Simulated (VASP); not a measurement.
Input of a VASP 6.6.1 run:

INCAR

```
PREC = Accurate
ENCUT = 600
EDIFF = 1E-7
ISMEAR = 0
SIGMA = 0.02
LREAL = F
LASPH = T
NELM = 120
ALGO = Normal
ISIF = 3
LWAVE = F
LCHARG = F
GGA = CA
IBRION = 2
NSW = 100
EDIFFG = -0.005
GGA_COMPAT = F
NELMIN = 4
```

File KPOINTS:

```
Automatic mesh
0
Gamma
  10 10 10
```

Contents of POSCAR:

```
MgO
1.0
    0.0000000000      2.1085000000      2.1085000000
    2.1085000000      0.0000000000      2.1085000000
    2.1085000000      2.1085000000      0.0000000000
Mg O
1 1
Direct
    0.0000000000      0.0000000000      0.0000000000
    0.5000000000      0.5000000000      0.5000000000
```

Potentials or basis: VASP PAW LDA potentials, release 64 (Mg_sv, O).

Command:

```sh
$ cat potpaw_LDA.64/Mg_sv/POTCAR potpaw_LDA.64/O/POTCAR > POTCAR
$ mpirun -np 1 vasp_std > vasp.out
```

(1) What does it give for the space group after relaxing (to 0.05 Å)?

(2) Estimate the band gap on the k mesh.

## Answers

(1) Fm-3m (No. 225).

(2) 5.04 eV, direct.

Refining the calculation:

There is a fault in the input of the VASP run above. ENCUT = 600 eV leaves little margin over the default cutoff (ENMAX) of the Mg_sv potential. An incomplete basis shows most in the stress, where it acts as a false pressure (Pulay stress), and so also in a relaxed cell. The usual choice for stresses is about 1.3 times the largest ENMAX.

So the calculation was run again with this line in the INCAR, and nothing else changed:

```
ENCUT = 650
```

|  | first run | second run |
| --- | --- | --- |
| relaxed volume per atom (Å³) | 9.01 | 8.99 |
| gap on the k mesh (eV) | 5.04 | 5.06 |

Here the values hardly move, which could only be known by checking.

Both runs used VASP 6.6.1, the later one in a build with local bug fixes that don't change this comparison. The second took 16 s on one core of an Intel Xeon 6975P-C, on a shared host.
